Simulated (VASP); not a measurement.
# CoSi2 with PBE + D3(BJ) + U: from relaxation to properties, part 4 of 8

Aim: relax CoSi2, then compute properties on the relaxed cell. The start is a cell from a database of measured crystal structures.

VASP 6.6.1, plane waves and PAW; the level of theory is named at each step.

Still holding for the runs below: The k-mesh is coarse for a metal. A U on the itinerant d states of such a compound is hard to justify; it moves the bands at the Fermi level.

So far. Step 4 (Magnetic order: antiferromagnetic, q = (1/2, 1/2, 0)): The energy lies +4.6 meV an atom from the first pattern, a difference of sampling, since both runs hold the same state. The moments fall under 0.1 μB, and the mesh shows no gap. Step 5 (The orders side by side): All patterns lost their moments. Runs that ended non-magnetic differ by up to 4.9 meV an atom among themselves, which is the error from the unlike meshes of the cells. The session goes on with moments started at or near zero.

The database entry behind the starting cell differs from later determinations by our own check (0.1 to 0.3 % short, probably kX units), so it need not match the best structure at ambient conditions.

**6. Full relaxation (PBE + D3(BJ) + U)**

This step: PBE with D3(BJ), DFT+U (Co d 4 eV), zero-moment start; plane waves and PAW (Co, Si) (VASP 6.6.1).

System of this step: CoSi2. The structure is cubic, space group Fm-3m (No. 225). Conventional cell: a = 5.356 Å, b = 5.356 Å, c = 5.356 Å, α = 90.00°, β = 90.00°, γ = 90.00°. Nearest to Co lie 8 Si at 2.32 Å. Nearest to Si lie 4 Co at 2.32 Å. Farther neighbours are not listed.

Properties are meant for the cell that this level of theory prefers, so cell and atoms are relaxed first (ISIF = 3) until forces and stress are small; EDIFFG sets the threshold.

The input, INCAR:

```
SYSTEM = CoSi2
PREC = Accurate
ENCUT = 400
EDIFF = 1E-06
NELM = 100
ISMEAR = 0
SIGMA = 0.05
LREAL = .FALSE.
ALGO = Normal
GGA = PE
IVDW = 12
NBANDS = 16
ISPIN = 2
MAGMOM = 0 -0 -0
LDAU = .TRUE.
LDAUTYPE = 2
LDAUL = 2 -1
LDAUU = 4 0
LDAUJ = 0 0
LDAUPRINT = 1
LASPH = .TRUE.
LMAXMIX = 4
LORBIT = 11
LWAVE = .FALSE.
LCHARG = .FALSE.
KPAR = 8
IBRION = 2
NSW = 60
ISIF = 3
EDIFFG = -0.01
```

The input, POSCAR:

```
CoSi2
1.0
    0.0000000000      2.6780000000      2.6780000000
    2.6780000000      0.0000000000      2.6780000000
    2.6780000000      2.6780000000      0.0000000000
Co Si
1 2
Direct
    0.0000000000      0.0000000000      0.0000000000
    0.2500000000      0.2500000000      0.2500000000
    0.7500000000      0.7500000000      0.7500000000
```

The input, KPOINTS:

```
Automatic mesh
0
Gamma
7 7 7
0 0 0
```

The projector-augmented-wave data sets are Co and Si (PBE family, release 64).

Launch:

```sh
$ mpirun -np 8 vasp_std
```

What it wrote:

```text
[banner, memory and clock lines left out]
running    8 mpi-ranks, on    1 nodes
 distrk:  each k-point on    1 cores,    8 groups
 distr:  one band on    1 cores,    1 groups

 POSCAR found type information on POSCAR CoSi
 POSCAR found :  2 types and       3 ions
 [... a notice as in an earlier step ...]

 LDA part: xc-table for (Slater+PW92), standard interpolation
 POSCAR, INCAR and KPOINTS ok, starting setup
 FFT: planning ... GRIDC
 FFT: planning ... GRID_SOFT
 FFT: planning ... GRID
 WAVECAR not read
 entering main loop
       N       E                     dE             d eps       ncg     rms          rms(c)
DAV:   1     0.556197046766E+02    0.55620E+02   -0.57062E+03  1280   0.820E+02
DAV:   2    -0.140651598017E+02   -0.69685E+02   -0.62094E+02  1448   0.179E+02
DAV:   3    -0.165585788165E+02   -0.24934E+01   -0.24716E+01  1680   0.395E+01
DAV:   4    -0.165952981929E+02   -0.36719E-01   -0.36705E-01  1512   0.467E+00
DAV:   5    -0.165963895226E+02   -0.10913E-02   -0.10913E-02  1664   0.817E-01    0.127E+01
DAV:   6    -0.179976485146E+02   -0.14013E+01   -0.11417E+01  1360   0.699E+01    0.112E+01
DAV:   7    -0.158752819378E+02    0.21224E+01   -0.56085E+00  1584   0.557E+01    0.396E+00
DAV:   8    -0.158230094657E+02    0.52272E-01   -0.31468E-01  1448   0.428E+00    0.876E-01
DAV:   9    -0.158198699394E+02    0.31395E-02   -0.22205E-02  1688   0.255E+00    0.407E-01
DAV:  10    -0.158212853532E+02   -0.14154E-02   -0.43283E-03  1608   0.719E-01    0.182E-01
DAV:  11    -0.158211891554E+02    0.96198E-04   -0.37713E-04  1632   0.287E-01    0.433E-02
DAV:  12    -0.158212053448E+02   -0.16189E-04   -0.34821E-05  1688   0.578E-02    0.134E-02
DAV:  13    -0.158212057425E+02   -0.39764E-06   -0.35327E-06  1552   0.233E-02
   1 F= -.17147591E+02 E0= -.17146577E+02  d E =-.171476E+02  mag=     0.0000
 curvature:   0.00 expect dE= 0.000E+00 dE for cont linesearch  0.000E+00
 trial: gam= 0.00000 g(F)=  0.160E-45 g(S)=  0.290E+00 ort = 0.000E+00 (trialstep = 0.100E+01)
 search vector abs. value=  0.290E+00
 bond charge predicted
       N       E                     dE             d eps       ncg     rms          rms(c)
DAV:   1    -0.183548202242E+02   -0.25336E+01   -0.25642E+01  1368   0.889E+01    0.177E+01
DAV:   2    -0.225763204112E+02   -0.42215E+01   -0.38704E+01  1376   0.137E+02    0.190E+01
DAV:   3    -0.155963981390E+02    0.69799E+01   -0.17432E+01  1584   0.100E+02    0.347E+00
DAV:   4    -0.156628249732E+02   -0.66427E-01   -0.11589E+00  1360   0.644E+00    0.227E+00
DAV:   5    -0.156302583706E+02    0.32567E-01   -0.59693E-02  1736   0.459E+00    0.118E+00
DAV:   6    -0.156266265870E+02    0.36318E-02   -0.16012E-02  1592   0.159E+00    0.145E-01
DAV:   7    -0.156265447084E+02    0.81879E-04   -0.54180E-04  1808   0.197E-01    0.103E-01
DAV:   8    -0.156265393471E+02    0.53613E-05   -0.41568E-04  1632   0.389E-01    0.713E-02
DAV:   9    -0.156265241972E+02    0.15150E-04   -0.41763E-05  1624   0.114E-01    0.333E-02
DAV:  10    -0.156265221774E+02    0.20198E-05   -0.60429E-06  1696   0.410E-02    0.131E-02
DAV:  11    -0.156265222616E+02   -0.84180E-07   -0.74384E-07   688   0.101E-02
   2 F= -.17127730E+02 E0= -.17126594E+02  d E =0.198615E-01  mag=     0.0000
[...]
3 F= -.17220712E+02 E0= -.17219696E+02  d E =-.731205E-01  mag=    -0.0000
 curvature:  -0.22 expect dE=-0.113E-04 dE for cont linesearch -0.113E-04
 ZBRENT: interpolating
 opt :   0.4913  next Energy=   -17.220722 (dE=-0.731E-01)
 bond charge predicted
       N       E                     dE             d eps       ncg     rms          rms(c)
DAV:   1    -0.158120064724E+02    0.14193E-02   -0.24666E-03  1328   0.884E-01    0.156E-01
DAV:   2    -0.158125114163E+02   -0.50494E-03   -0.43416E-03  1536   0.144E+00    0.225E-01
DAV:   3    -0.158117613185E+02    0.75010E-03   -0.20240E-03  1520   0.992E-01    0.287E-02
DAV:   4    -0.158117548407E+02    0.64778E-05   -0.37556E-05  1344   0.511E-02    0.632E-03
DAV:   5    -0.158117543802E+02    0.46054E-06   -0.11815E-06   880   0.178E-02
   4 F= -.17220718E+02 E0= -.17219701E+02  d E =-.731266E-01  mag=    -0.0000
 curvature:  -0.21 expect dE=-0.467E-05 dE for cont linesearch -0.467E-05
 trial: gam= 0.00000 g(F)=  0.186E-45 g(S)=  0.227E-04 ort =-0.256E-02 (trialstep = 0.898E+00)
 search vector abs. value=  0.227E-04
 reached required accuracy - stopping structural energy minimisation
```

Run time: 20 s. Hardware: 8 MPI ranks of Intel Xeon 6975P-C (Granite Rapids), shared host; peak memory 1.6 GiB.

OUTCAR, selected parts (step 6):

```text
   k-points           NKPTS =     20   k-points in BZ     NKDIM =     20   number of bands    NBANDS=     16

   NELECT =      17.0000    total number of electrons

 Edisp (eV)   -1.40729

atom =   1  type =  1  l = 2

 onsite density matrix

spin component  1

  0.7532 -0.0000  0.0000 -0.0000  0.0000
 -0.0000  0.7532 -0.0000 -0.0000 -0.0000
  0.0000 -0.0000  0.8437  0.0000  0.0000
 -0.0000 -0.0000  0.0000  0.7532  0.0000
  0.0000 -0.0000  0.0000  0.0000  0.8437

spin component  2

 occupancies and eigenvectors

  o =  0.7532  v =  0.0000  0.9934  0.0000  0.1150 -0.0000  0.0000  0.0000  0.0000  0.0000  0.0000      0.0000  0.0000  0.0000  0.0000  0.0000  0.0000  0.0000  0.0000  0.0000  0.0000
  o =  0.7532  v =  0.0000  0.1150  0.0000 -0.9934 -0.0000  0.0000  0.0000  0.0000  0.0000  0.0000      0.0000  0.0000  0.0000  0.0000  0.0000  0.0000  0.0000  0.0000  0.0000  0.0000
  o =  0.7532  v =  1.0000  0.0000  0.0000  0.0000  0.0000  0.0000  0.0000  0.0000  0.0000  0.0000      0.0000  0.0000  0.0000  0.0000  0.0000  0.0000  0.0000  0.0000  0.0000  0.0000
  o =  0.7532  v =  0.0000  0.0000  0.0000  0.0000  0.0000  0.0000 -1.0000  0.0000 -0.0027  0.0000      0.0000  0.0000  0.0000  0.0000  0.0000  0.0000  0.0000  0.0000  0.0000  0.0000
  o =  0.7532  v =  0.0000  0.0000  0.0000  0.0000  0.0000  0.0000 -0.0027 -0.0000  1.0000 -0.0000      0.0000  0.0000  0.0000  0.0000  0.0000  0.0000  0.0000  0.0000  0.0000  0.0000
  o =  0.7532  v =  0.0000  0.0000  0.0000  0.0000  0.0000  1.0000  0.0000  0.0000  0.0000  0.0000      0.0000  0.0000  0.0000  0.0000  0.0000  0.0000  0.0000  0.0000  0.0000  0.0000
  o =  0.8437  v =  0.0000  0.0000 -0.9925 -0.0000 -0.1224  0.0000  0.0000  0.0000  0.0000  0.0000      0.0000  0.0000  0.0000  0.0000  0.0000  0.0000  0.0000  0.0000  0.0000  0.0000
  o =  0.8437  v =  0.0000  0.0000 -0.1224 -0.0000  0.9925  0.0000  0.0000  0.0000  0.0000  0.0000      0.0000  0.0000  0.0000  0.0000  0.0000  0.0000  0.0000  0.0000  0.0000  0.0000
  o =  0.8437  v =  0.0000  0.0000  0.0000  0.0000  0.0000  0.0000 -0.0000 -0.8996 -0.0000  0.4367      0.0000  0.0000  0.0000  0.0000  0.0000  0.0000  0.0000  0.0000  0.0000  0.0000
  o =  0.8437  v =  0.0000  0.0000  0.0000  0.0000  0.0000  0.0000  0.0000  0.4367  0.0000  0.8996      0.0000  0.0000  0.0000  0.0000  0.0000  0.0000  0.0000  0.0000  0.0000  0.0000

 E-fermi :  10.7597

 spin component 1
 k-point     1 :       0.0000    0.0000    0.0000
  band No.  band energies     occupation
    ...
      2       6.2585      1.00000
      3       6.2585      1.00000
      4       6.2585      1.00000
      5       8.1543      1.00000
      6       8.1543      1.00000
      7      12.1771      0.00000
      8      14.3660      0.00000
      9      14.3660      0.00000
     10      14.3660      0.00000
     11      14.4285      0.00000
    ...

 k-point     2 :       0.1429    0.0000    0.0000
  band No.  band energies     occupation
    ...
      2       5.6238      1.00000
      3       6.3723      1.00000
      4       6.3723      1.00000
      5       8.0846      1.00000
      6       8.0846      1.00000
      7      11.3473      0.00000
      8      12.9866      0.00000
      9      13.0882      0.00000
     10      13.0882      0.00000
     11      15.4645      0.00000
    ...

 Edisp (eV)   -1.40896

  Total       0.02170     0.02170     0.02170     0.00000    -0.00000     0.00000
  in kB       0.95958     0.95958     0.95958     0.00000    -0.00000     0.00000
  external pressure =        0.96 kB  Pullay stress =        0.00 kB

 POSITION                                       TOTAL-FORCE (eV/Angst)
 -----------------------------------------------------------------------------------
      0.00000      0.00000      0.00000        -0.000000      0.000000      0.000000
      1.31308      1.31308      1.31308         0.000000     -0.000000     -0.000000
      3.93924      3.93924      3.93924        -0.000000      0.000000      0.000000
 -----------------------------------------------------------------------------------
    total drift:                               -0.000000     -0.000000      0.000000

  FREE ENERGIE OF THE ION-ELECTRON SYSTEM (eV)
  ---------------------------------------------------
  free  energy   TOTEN  =       -17.2207179128 eV

  energy  without entropy=      -17.2186844108  energy(sigma->0) =      -17.21970116

 reached required accuracy - stopping structural energy minimisation

 magnetization (x)
# of ion       s       p       d       tot
------------------------------------------
    1       -0.000  -0.000  -0.000  -0.000
    2        0.000  -0.000   0.000  -0.000
    3        0.000  -0.000   0.000  -0.000
--------------------------------------------------
tot         -0.000  -0.000  -0.000  -0.000

[... 6 parts as in an earlier step ...]

[... 10 further parts left out ...]
```

CONTCAR:

```
CoSi2
   1.00000000000000
     0.0000000000000000    2.6261603358580778    2.6261603358580778
     2.6261603358580778   -0.0000000000000000    2.6261603358580778
     2.6261603358580778    2.6261603358580778    0.0000000000000000
  Co              Si
     1     2
Direct
     0.0000000000000000    0.0000000000000000    0.0000000000000000
     0.2500000000000000    0.2500000000000000    0.2500000000000000
     0.7500000000000000    0.7500000000000000    0.7500000000000000
```

This run allows spin, but its moments start at zero, where symmetry between the spins tends to hold them, although Co can carry a moment. Its electron count is odd, so without a moment it is a metal by construction. The run keeps the 48 symmetry operations of its start, so it cannot find a distortion of lower symmetry.

Step by step:

| step | energy less that of the first step (eV) | largest force (eV/Å) | pressure (GPa) | volume (Å³) |
| --- | --- | --- | --- | --- |
| 1 | 0.0000 | 0.0000 | -10.22 | 38.41 |
| 2 | 0.0199 | 0.0000 | 14.38 | 34.05 |
| 3 | -0.0731 | 0.0000 | -0.14 | 36.27 |
| 4 | -0.0731 | 0.0000 | 0.10 | 36.22 |

| conventional cell, symmetrised | before | after | change |
| --- | --- | --- | --- |
| a (Å) | 5.356 | 5.252 | -1.9 % |
| b (Å) | 5.356 | 5.252 | -1.9 % |
| c (Å) | 5.356 | 5.252 | -1.9 % |
| volume (Å³/atom) | 12.80 | 12.07 | -5.7 % |

Final coordinates:

```xyz
3
Lattice="0.0000 2.6262 2.6262 2.6262 0.0000 2.6262 2.6262 2.6262 0.0000" Properties=species:S:1:pos:R:3 pbc="T T T"
Co    0.0000    0.0000    0.0000
Si    1.3131    1.3131    1.3131
Si    3.9392    3.9392    3.9392
```

Numbers from this step:

```
electrons                       : 17
bands                           : 16
irreducible k-points            : 20
symmetry operations             : 48
free energy (TOTEN)             : -17.22 eV
energy at zero smearing         : -17.22 eV
Fermi energy                    : 10.76 eV
pressure                        : 0.09596 GPa
SCF cycles over all ionic steps : 38
```

It ends with forces that vanish by symmetry and a pressure of 0.10 GPa.

**7. Second relaxation**

A relaxation keeps the plane waves of the cell it began with, so it is repeated from the new cell, on a basis made for it.

INCAR is that of step 6.

The input, POSCAR:

```
CoSi2
1.0
    0.0000000000      2.6261603359      2.6261603359
    2.6261603359      0.0000000000      2.6261603359
    2.6261603359      2.6261603359      0.0000000000
Co Si
1 2
Direct
    0.0000000000      0.0000000000      0.0000000000
    0.2500000000      0.2500000000      0.2500000000
    0.7500000000      0.7500000000      0.7500000000
```

KPOINTS is that of step 6.

Launch:

```sh
$ mpirun -np 8 vasp_std
```

What it wrote:

```text
[... set-up lines as in an earlier step ...]
 entering main loop
       N       E                     dE             d eps       ncg     rms          rms(c)
DAV:   1     0.547237775604E+02    0.54724E+02   -0.57729E+03  1320   0.826E+02
DAV:   2    -0.140224192785E+02   -0.68746E+02   -0.61787E+02  1424   0.180E+02
DAV:   3    -0.165641994053E+02   -0.25418E+01   -0.25199E+01  1752   0.402E+01
DAV:   4    -0.166018417870E+02   -0.37642E-01   -0.37636E-01  1416   0.475E+00
DAV:   5    -0.166028011126E+02   -0.95933E-03   -0.95931E-03  1648   0.762E-01    0.138E+01
DAV:   6    -0.177589660287E+02   -0.11562E+01   -0.10643E+01  1392   0.690E+01    0.105E+01
DAV:   7    -0.158778090933E+02    0.18812E+01   -0.53767E+00  1584   0.554E+01    0.465E+00
DAV:   8    -0.158072562841E+02    0.70553E-01   -0.29564E-01  1576   0.521E+00    0.753E-01
DAV:   9    -0.158054964189E+02    0.17599E-02   -0.16620E-02  1792   0.204E+00    0.402E-01
DAV:  10    -0.158065529149E+02   -0.10565E-02   -0.27076E-03  1616   0.566E-01    0.152E-01
DAV:  11    -0.158065207124E+02    0.32203E-04   -0.19834E-04  1616   0.199E-01    0.422E-02
DAV:  12    -0.158065299980E+02   -0.92856E-05   -0.11164E-05  1696   0.309E-02    0.187E-02
DAV:  13    -0.158065318586E+02   -0.18607E-05   -0.54883E-06  1456   0.275E-02    0.712E-03
DAV:  14    -0.158065320266E+02   -0.16799E-06   -0.45239E-07   800   0.665E-03
   1 F= -.17215496E+02 E0= -.17214479E+02  d E =-.172155E+02  mag=    -0.0000
 curvature:   0.00 expect dE= 0.000E+00 dE for cont linesearch  0.000E+00
 trial: gam= 0.00000 g(F)=  0.190E-44 g(S)=  0.127E-05 ort = 0.000E+00 (trialstep = 0.100E+01)
 search vector abs. value=  0.127E-05
 reached required accuracy - stopping structural energy minimisation
```

Elapsed: 4.6 s, on 8 MPI ranks; peak memory 1.2 GiB; 29 s of CPU time.

Parts of OUTCAR (step 7):

```text
   ENCUT  =  400.0 eV  29.40 Ry    5.42 a.u.   6.06  6.06  6.06*2*pi/ulx,y,z

   NELECT =      17.0000    total number of electrons

atom =   1  type =  1  l = 2

 onsite density matrix

spin component  1

  0.7530  0.0000 -0.0000  0.0000 -0.0000
  0.0000  0.7530  0.0000 -0.0000 -0.0000
 -0.0000  0.0000  0.8434 -0.0000 -0.0000
  0.0000 -0.0000 -0.0000  0.7530 -0.0000
 -0.0000 -0.0000 -0.0000 -0.0000  0.8434

spin component  2

 occupancies and eigenvectors

  o =  0.7530  v =  1.0000  0.0000  0.0000  0.0000  0.0000  0.0000  0.0000  0.0000  0.0000  0.0000      0.0000  0.0000  0.0000  0.0000  0.0000  0.0000  0.0000  0.0000  0.0000  0.0000
  o =  0.7530  v =  0.0000 -0.4580 -0.0000  0.8890  0.0000  0.0000  0.0000  0.0000  0.0000  0.0000      0.0000  0.0000  0.0000  0.0000  0.0000  0.0000  0.0000  0.0000  0.0000  0.0000
  o =  0.7530  v =  0.0000 -0.8890  0.0000 -0.4580 -0.0000  0.0000  0.0000  0.0000  0.0000  0.0000      0.0000  0.0000  0.0000  0.0000  0.0000  0.0000  0.0000  0.0000  0.0000  0.0000
  o =  0.7530  v =  0.0000  0.0000  0.0000  0.0000  0.0000  1.0000  0.0000  0.0000  0.0000  0.0000      0.0000  0.0000  0.0000  0.0000  0.0000  0.0000  0.0000  0.0000  0.0000  0.0000
  o =  0.7530  v =  0.0000  0.0000  0.0000  0.0000  0.0000  0.0000  0.8424  0.0000 -0.5388 -0.0000      0.0000  0.0000  0.0000  0.0000  0.0000  0.0000  0.0000  0.0000  0.0000  0.0000
  o =  0.7530  v =  0.0000  0.0000  0.0000  0.0000  0.0000  0.0000 -0.5388 -0.0000 -0.8424 -0.0000      0.0000  0.0000  0.0000  0.0000  0.0000  0.0000  0.0000  0.0000  0.0000  0.0000
  o =  0.8434  v =  0.0000  0.0000  0.0000  0.0000  0.0000  0.0000 -0.0000  0.9999 -0.0000 -0.0141      0.0000  0.0000  0.0000  0.0000  0.0000  0.0000  0.0000  0.0000  0.0000  0.0000
  o =  0.8434  v =  0.0000  0.0000  0.0000  0.0000  0.0000  0.0000 -0.0000 -0.0141  0.0000 -0.9999      0.0000  0.0000  0.0000  0.0000  0.0000  0.0000  0.0000  0.0000  0.0000  0.0000
  o =  0.8434  v =  0.0000 -0.0000  0.9987  0.0000  0.0504  0.0000  0.0000  0.0000  0.0000  0.0000      0.0000  0.0000  0.0000  0.0000  0.0000  0.0000  0.0000  0.0000  0.0000  0.0000
  o =  0.8434  v =  0.0000  0.0000  0.0504  0.0000 -0.9987  0.0000  0.0000  0.0000  0.0000  0.0000      0.0000  0.0000  0.0000  0.0000  0.0000  0.0000  0.0000  0.0000  0.0000  0.0000

 E-fermi :  10.7605

 spin component 1
 k-point     1 :       0.0000    0.0000    0.0000
  band No.  band energies     occupation
    ...
      2       6.2597      1.00000
      3       6.2597      1.00000
      4       6.2597      1.00000
      5       8.1558      1.00000
      6       8.1558      1.00000
      7      12.1772      0.00000
      8      14.3671      0.00000
      9      14.3671      0.00000
     10      14.3671      0.00000
     11      14.4297      0.00000
    ...

 k-point     2 :       0.1429    0.0000    0.0000
  band No.  band energies     occupation
    ...
      2       5.6244      1.00000
      3       6.3732      1.00000
      4       6.3732      1.00000
      5       8.0862      1.00000
      6       8.0862      1.00000
      7      11.3481      0.00000
      8      12.9866      0.00000
      9      13.0888      0.00000
     10      13.0889      0.00000
     11      15.4650      0.00000
    ...

 Edisp (eV)   -1.40896

  Total      -0.00513    -0.00513    -0.00513    -0.00000     0.00000     0.00000
  in kB      -0.22699    -0.22699    -0.22699    -0.00000     0.00000     0.00000
  external pressure =       -0.23 kB  Pullay stress =        0.00 kB

 POSITION                                       TOTAL-FORCE (eV/Angst)
 -----------------------------------------------------------------------------------
      0.00000      0.00000      0.00000         0.000000     -0.000000      0.000000
      1.31308      1.31308      1.31308         0.000000      0.000000      0.000000
      3.93924      3.93924      3.93924        -0.000000     -0.000000     -0.000000
 -----------------------------------------------------------------------------------
    total drift:                               -0.000000      0.000000      0.000000

  FREE ENERGIE OF THE ION-ELECTRON SYSTEM (eV)
  ---------------------------------------------------
  free  energy   TOTEN  =       -17.2154955591 eV

  energy  without entropy=      -17.2134624214  energy(sigma->0) =      -17.21447899

 magnetization (x)
# of ion       s       p       d       tot
------------------------------------------
    1        0.000   0.000   0.000   0.000
    2       -0.000  -0.000   0.000  -0.000
    3       -0.000  -0.000   0.000  -0.000
--------------------------------------------------
tot          0.000   0.000   0.000   0.000

[... 4 parts as in an earlier step ...]

[... 13 further parts left out ...]
```

Little changed from the start: no atom moved by 0.005 Å and no cell edge by 0.1 %.

Numbers from this step:

```yaml
energy_at_zero_smearing: -17.21 eV
pressure: -0.02270 GPa
scf_cycles_over_all_ionic_steps: 14
```

It ends with forces that vanish by symmetry and a pressure of -0.02 GPa. The volume moved by under 0.01 %: the run met its threshold at the first step.

(Part 4 of 8 ends here.)

[Lines on the potential files, build, host, timing and source positions are cut from VASP's logs without a mark.]

[Logs are printed without paths, hosts, clocks, repeated set-up lines and the standing remarks that a program may print on its own settings, such as how far it seeks lower states.]

[Hosts, paths, dates, database ids (printed as entryN), source tags and the programs' standing remarks are cut or masked in the printed files.]
